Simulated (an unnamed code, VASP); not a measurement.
# SnTeSe: VASP beside the unnamed code, part 2 of 2

Wanted: the spread between two codes on one cell, functional and k mesh. The cell is taken from a series of runs on this material, whose earlier steps may have relaxed, scaled, displaced or heated it; both programs get it as it stands.

VASP 6.6.1 and the unnamed code.

So far: Set-up; VASP: zone-centre phonons, PBE.

**3. The unnamed code: zone-centre phonons, PBE**

Level of this step: the unnamed code beside VASP: Kohn-Sham DFT, plane waves, PBE (unnamed code).

The unnamed code runs on its PAW soft_1 files.

The same cell, functional, mesh and smearing now go to the unnamed code, which takes its cutoff from its data sets.

input.yaml reads:

```yaml
crystal:
  lattice:
    - [4.1523167699, 0.0, 0.0]
    - [-2.0761583849, 3.4577036608, 0.0]
    - [0.0, 0.0, 30.0]
  atoms:
    - { symbol: Sn, position: [0.0018140477, 0.0036280953, 0.3350889878] }
    - { symbol: Se, position: [0.3349293705, 0.669858741, 0.386458808] }
    - { symbol: Te, position: [0.6632565819, 0.3265131638, 0.2751188707] }
  periodic: [true, true, false]
kpoints:
  mp_grid: { grid: [12, 12, 1] }
hamiltonian:
  xc: pbe
  pseudopotentials: { kind: paw, paw: { folder: soft_1 } }
scf:
  occupations: { method: methfessel_paxton, width: 0.2 }
output:
  eigenvalues: true
phonons:
  method: dfpt
```

On the command line:

```bash
dft run input.yaml --threads 8 --pin off --max-ram 16384MiB --backend cpu --events-out ev --progress --plain --runs-dir out
```

Numbers of over 12 decimals in the logs are rounded to 6 here.

Output:

```text
zone centre: on kpoints.mp_grid the ground state, and the responses unless they are solved on pairs of k-points, stand on 43 of the mesh's 144 k-points, reduced under 2 symmetry operations, with k and −k counted as one. Each operation leaves every solved displacement unchanged or reverses it
Engine: dft, x86_64-unknown-linux-gnu
Pseudopotentials: kind: paw
Pseudopotential: Sn, paw, valence charge 14, recommended cutoff 420 eV (normal), soft_1/Sn.paw
Pseudopotential: Se, paw, valence charge 16, recommended cutoff 420 eV (normal), soft_1/Se.paw
Pseudopotential: Te, paw, valence charge 16, recommended cutoff 420 eV (normal), soft_1/Te.paw
Functional definition: PBE
  parameter kappa = 0.804
  parameter beta = 0.066725
  exchange = pbe_x(kappa = kappa, mu = beta*pi^2/3)
  correlation = pbe_c(beta = beta)
Crystal: 3 atoms, lattice volume = 430.724 Å³
Basis set: ecut = 420 eV, 8397 PW (Γ), exchange–correlation on 60×60×432 points (8 copies of the dense FFT grid, shifted against one another)
Bands: 28, of which v1, the nominal top of the filled ones, is band 23 counted from 1 (22 counted from 0)
Symmetry: 2 space group operations
k-points: 43 of 144 (time reversal used)
Non-local potential: Sn, projectors of the file, l = 0: 2, l = 1: 2, l = 2: 2, l = 3: 1
Non-local potential: Se, projectors of the file, l = 0: 2, l = 1: 2, l = 2: 3, l = 3: 1
Non-local potential: Te, projectors of the file, l = 0: 2, l = 1: 2, l = 2: 2, l = 3: 1
PAW form: soft (Blöchl's): semilocal exchange-correlation on the pseudo side does not see the compensation charge
PAW one-centre angular grid: Sn, 590 points (default); XC on 64 Gauss nodes
PAW one-centre angular grid: Se, 590 points (default); XC on 64 Gauss nodes
PAW one-centre angular grid: Te, 590 points (default); XC on 64 Gauss nodes
Initial density: superposition of atomic densities (neutral atoms: chi_scale 0, normalization atom)
Initial wavefunctions: pseudopotential atomic-orbital guess
Functional: x = pbe(κ = 0.804, μ = 0.219515), c = pbe(β = 0.066725)
iter 1 solved again at ethr=2.06e-3 eV; its pass at ethr=3.10e-3 eV (dr2=9.46e-1 eV) is discarded
SCF iter   1: F=—  HF=-18474.136093 eV  |F-HF|=—  |Δ(HF+E_count)|=         —  Δρ=1.11e-2  dr2=9.57e-1  ethr=2.06e-3  ⟨swp⟩=1.1  Hψ=9465  notcnv=0
preconditioner: auto → LDOS  [metal: Δε(μ)=0.074 eV  Ē_g=8.894 eV  σ=0.200 eV  W_gap=0.29  n_scr=54 (ndim 8)  ℏωp=7.2 eV  f_vac=0.756  D(μ)=0.75/eV (n_scr^D=4)  β→1.0]
SCF iter   2: F=—  HF=-18474.144034 eV  |F-HF|=—  |Δ(HF+E_count)|=   7.94e-3  S|Δr|=    0.00e0  Δρ=8.38e-3  dr2=1.57e0  ethr=2.06e-3  ⟨swp⟩=4.1  Hψ=3062  notcnv=0  defer=10
SCF iter   3: F=—  HF=-18473.938228 eV  |F-HF|=—  |Δ(HF+E_count)|=   2.06e-1  S|Δr|=    0.00e0  Δρ=1.72e-3  dr2=8.73e-2  ethr=2.06e-3  ⟨swp⟩=3.3  Hψ=2058  notcnv=0  defer=13
SCF iter   4: F=—  HF=-18473.932577 eV  |F-HF|=—  |Δ(HF+E_count)|=   5.65e-3  S|Δr|=    0.00e0  Δρ=6.43e-4  dr2=3.09e-3  ethr=1.90e-4  ⟨swp⟩=2.3  Hψ=1872  notcnv=0  defer=13
SCF iter   5: F=—  HF=-18473.931739 eV  |F-HF|=—  |Δ(HF+E_count)|=   8.38e-4  S|Δr|=    0.00e0  Δρ=1.46e-4  dr2=1.34e-4  ethr=6.72e-6  ⟨swp⟩=3.3  Hψ=2324  notcnv=0  defer=13
SCF iter   6: F=—  HF=-18473.931813 eV  |F-HF|=—  |Δ(HF+E_count)|=   7.33e-5  S|Δr|=    0.00e0  Δρ=4.98e-5  dr2=2.78e-5  ethr=2.91e-7  ⟨swp⟩=3.3  Hψ=2295  notcnv=0  defer=13
SCF iter   7: F=—  HF=-18473.931813 eV  |F-HF|=—  |Δ(HF+E_count)|=   8.81e-7  S|Δr|=    0.00e0  Δρ=1.51e-5  dr2=9.63e-7  ethr=6.04e-8  ⟨swp⟩=3.0  Hψ=1943  notcnv=0  defer=13
SCF iter   8: F=—  HF=-18473.931864 eV  |F-HF|=—  |Δ(HF+E_count)|=   5.05e-5  S|Δr|=    0.00e0  Δρ=6.28e-6  dr2=2.81e-7  ethr=2.09e-9  ⟨swp⟩=3.1  Hψ=2479  notcnv=0  defer=13
SCF iter   9: F=—  HF=-18473.931864 eV  |F-HF|=—  |Δ(HF+E_count)|=   3.04e-8  S|Δr|=    0.00e0  Δρ=1.69e-6  dr2=1.10e-8  ethr=6.11e-10  ⟨swp⟩=2.9  Hψ=2228  notcnv=0  defer=13
SCF iter  10: F=—  HF=-18473.931864 eV  |F-HF|=—  |Δ(HF+E_count)|=   5.37e-8  S|Δr|=    0.00e0  Δρ=6.63e-7  dr2=3.10e-9  ethr=2.40e-11  ⟨swp⟩=3.0  Hψ=2507  notcnv=0  defer=13
SCF iter  11: F=—  HF=-18473.931864 eV  |F-HF|=—  |Δ(HF+E_count)|=   1.05e-9  S|Δr|=    0.00e0  Δρ=1.23e-7  dr2=5.87e-11  ethr=6.74e-12  ⟨swp⟩=2.8  Hψ=2326  notcnv=0  defer=13
SCF iter  12: F=-18473.931864 eV  HF=-18473.931864 eV  |F-HF|=4.47e-10  |Δ(HF+E_count)|=   1.30e-9  S|Δr|=    0.00e0  Δρ=4.13e-8  dr2=7.43e-12  ethr=1.00e-12  ⟨swp⟩=17.5  Hψ=8929  notcnv=0
SCF 1 converged in 12 iterations: F = -18473.931864 eV  dr2 = 7.43e-12
  Residual-converged pass: ⟨swp⟩=1.0  Hψ=1378  notcnv=0  max |occ|·‖R‖ = 7.1e-9 eV (tolerance 1.0e-8 eV)  dr2=7.43e-12  dr2_onsite=2.34e-12  max |Δocc| = 2.5e-11
  greatest PAW one-centre occupation: 1.000 electrons in one spin orbital (limit 2), on the Se atom at site 1 (counted from 0), in its partial waves of l = 2
DFPT response loops at Γ: preconditioner auto → none (partly filled bands, converged f_vac=0.760); β = 0.50; Broyden in place of MSR1
SCF converged after 12 iterations
Stability not checked: this state was not tested for a lower state beside it, because cold or Methfessel-Paxton smearing, or corrected tetrahedra, fill the levels in a way that the test cannot read (fill_not_monotonic; see scf.lower_state_search)
Free energy (F): -18473.931864 eV
Harris-Foulkes:  -18473.931864 eV  (|F-HF|=4.47e-10)
Internal energy: -18473.932212 eV  (E = F + TS)
E sigma→0 (E₀):  -18473.931951 eV
Entropy (-TS):   0.000348 eV (0.116 meV/atom)
Fermi energy:    -5.394179 eV
--- Per-component energies (eV) ---
  E_band       = -1376.283636
  E_kinetic    = 448.379417
  E_local      = -82840.845177  (includes V_loc(G=0)·N_el)
  E_nonlocal   = -143.448049
  E_hartree    = 41169.848743
  E_xc         = -331.194001
  E_vxc        = -269.612682  (∫ρ·V_xc dr)
  E_paw        = -11172.501898  (= ΣΔE_a)
  E_vpaw       = -910.454560  (= ΣTr[D̂ρ^β])
  E_aug_tail   = 0.000025  (compensation charges beyond the density's cutoff)
  E_ewald      = 34395.828728
  E_smearing   = 0.000348  (= −TS)
  E_closure    = -0.000000  (closes the sum)
  Σ components = -18473.931864   (vs F -18473.931864, Δ=0.00e0)
--- Band table (eV; the first three rows and the last of 43) ---
  k-point 0: bands = [... 19 lower, -6.6111, -6.4592, -5.5442, -5.3179, -4.8130, -2.8817, -1.9914 (-1.9914°), -1.7284, ... 1 higher]
  k-point 1: bands = [... 19 lower, -6.7646, -6.6835, -5.8437, -5.5656, -4.4287, -2.6208, -1.8383 (-1.8383°), -1.7090, ... 1 higher]
  k-point 2: bands = [... 19 lower, -7.1126, -6.7278, -6.5773, -5.6585, -4.1809, -2.5521, -1.4802 (-1.4802°), -1.1256, ... 1 higher]
  k-point 42: bands = [... 19 lower, -8.7346, -8.0644, -6.8354, -6.1228, -4.2791, -1.5391, -0.6772, -0.2593, ... 1 higher]
  ° read free of the cell's end (the report's vacuum.weakly_bound_levels)
--- Phonons (Γ-DFPT): 9 representative perturbations + reference, on 43 of 144 k-points (Σ response iterations 33) ---
  k mesh reduced under 2 symmetry operations, with k and −k counted as one. Each operation leaves every solved displacement unchanged or reverses it
  ASR residual: 1.836e-4 → 0.000e0 eV/Å²; symmetrization residual: 1.429e-5 eV/Å²
  ASR residual per site (eV/Å²): 1.84e-4 7.49e-5 2.04e-5
  Γ frequencies (cm⁻¹): 0.00 0.00 0.00 74.32 80.19 101.48 117.29 131.71 202.83
  non-analytic LO–TO correction: not included (Born effective charges unavailable; polar crystals: no LO–TO splitting at Γ)
```

Run time: 56 s. Hardware: 8 threads of AMD EPYC 7B13 (Zen 3), shared host; peak memory 2.4 GiB.

In the SCF lines HF is the Harris–Foulkes energy and dr2 the Hartree energy of the density residual, in eV; the loop may stop once dr2 is under the threshold and the program's other checks hold. Hψ counts applications of the Hamiltonian.

**4. Side by side**

Known differences besides the potentials themselves: the unnamed code cuts the interaction across the vacuum, VASP repeats the sheet with a dipole correction (LDIPOL); the data sets hold 46 valence electrons in the unnamed code (on its PAW soft_1 files) and 26 in VASP; the cutoff is 420 eV in the unnamed code and 500 eV in VASP. Total energies have different zeros and are not compared.

Both answers:

```tsv
quantity	unnamed code	VASP	difference
frequency 1 of the sorted lists (cm⁻¹)	0.0	-42.2	+42.2
```

That frequency is where the two lists differ most. Here are all the zone-centre modes by rising frequency (cm⁻¹; imaginary ones negative). Three are rigid translations and should lie at zero:

```tsv
program	modes
unnamed code	0.0, 0.0, 0.0, 74.3, 80.2, 101.5, 117.3, 131.7, 202.8
VASP	-42.2, -0.4, -0.1, 74.3, 80.2, 102.0, 117.6, 128.2, 197.5
```

Not compared: the zone-centre modes one by one (VASP has an acoustic mode far from zero). Where the cell holds vacuum, a pressure given here is an average over it and none of the material.

**5. Outcome**

```yaml
difference_in_frequency_1_of_the_sorted_lists_zone_centre_phonons_pbe: 42 cm⁻¹
```

The difference in frequency 1 of the sorted lists is 42 cm⁻¹ (zone-centre phonons, PBE). The data sets hold unlike numbers of valence electrons (46 in the unnamed code and 26 in VASP), so part of the differences may come from the potentials. What causes the difference of the zone-centre phonons, PBE pair stays open here. How closely two codes agree says nothing of how well the functional describes the real material.

**Rerun: the dipole correction in a response run**

The run discussed here is shown in an earlier part, not in this one.

The input of VASP's phonon run of SnTeSe at PBE combines linear response (IBRION = 8) with the dipole correction (LDIPOL). VASP doesn't warn of that, but in this version the combination can spoil the modes that move atoms along the normal. The modes show it: a free slab can be moved in any direction at no cost, so three of them must be zero, yet only two lie within 10 cm⁻¹ of zero.

The rerun leaves the dipole correction out. Changes to INCAR:

```diff
-LDIPOL = .TRUE.
-IDIPOL = 3
-DIPOL = 0.5 0.5 0.332
-LVHAR = .TRUE.
-KPAR = 2
+KPAR = 8
```

KPAR shares the k points among the ranks. Before and after:

| run | LDIPOL |
| --- | --- |
| first run | on |
| rerun | off |
| finite displacements | on |

The modes in cm⁻¹, with imaginary ones negative and each column sorted, so that a row need not be the same vibration throughout:

| no. | first run | rerun | finite displacements | unnamed code, unchanged |
| --- | --- | --- | --- | --- |
| 1 | -42.2 | -0.4 | -0.3 | 0.0 |
| 2 | -0.4 | -0.2 | -0.2 | 0.0 |
| 3 | -0.1 | -0.1 | -0.1 | 0.0 |
| 4 | 74.3 | 74.3 | 74.3 | 74.3 |
| 5 | 80.2 | 80.2 | 80.2 | 80.2 |
| 6 | 102.0 | 102.0 | 102.0 | 101.5 |
| 7 | 117.6 | 117.5 | 117.5 | 117.3 |
| 8 | 128.2 | 131.9 | 131.9 | 131.7 |
| 9 | 197.5 | 203.3 | 203.5 | 202.8 |

Finite displacements (IBRION = 6) are an independent check, and do work with the dipole correction. Row by row, the rerun and that check differ by at most 0.3 cm⁻¹. The first run was on 2 MPI ranks of Intel Xeon 6975P-C (Granite Rapids), shared host. The new runs used another build of VASP 6.6.1, on 8 MPI ranks of AMD EPYC (Zen 4) in a virtual machine, shared host.

Row by row, the first run and the rerun differ most at no. 1 (-42.2 against -0.4 cm⁻¹) and no. 9 (197.5 against 203.3 cm⁻¹). Row by row, the rerun and the unnamed code differ by at most 0.6 cm⁻¹. These values supersede the first ones. Other numbers and conclusions above still rest on the first settings, and may be off too.

[Lines on the potential files, build, host, timing and source positions are cut from VASP's logs without a mark.]

[Logs are printed without paths, hosts, clocks, repeated set-up lines and the standing remarks that a program may print on its own settings, such as how far it seeks lower states.]

[Hosts, paths, dates, database ids (printed as entryN), source tags and the programs' standing remarks are cut or masked in the printed files.]

[VASP runs that did not converge can be left out without a line of their own.]
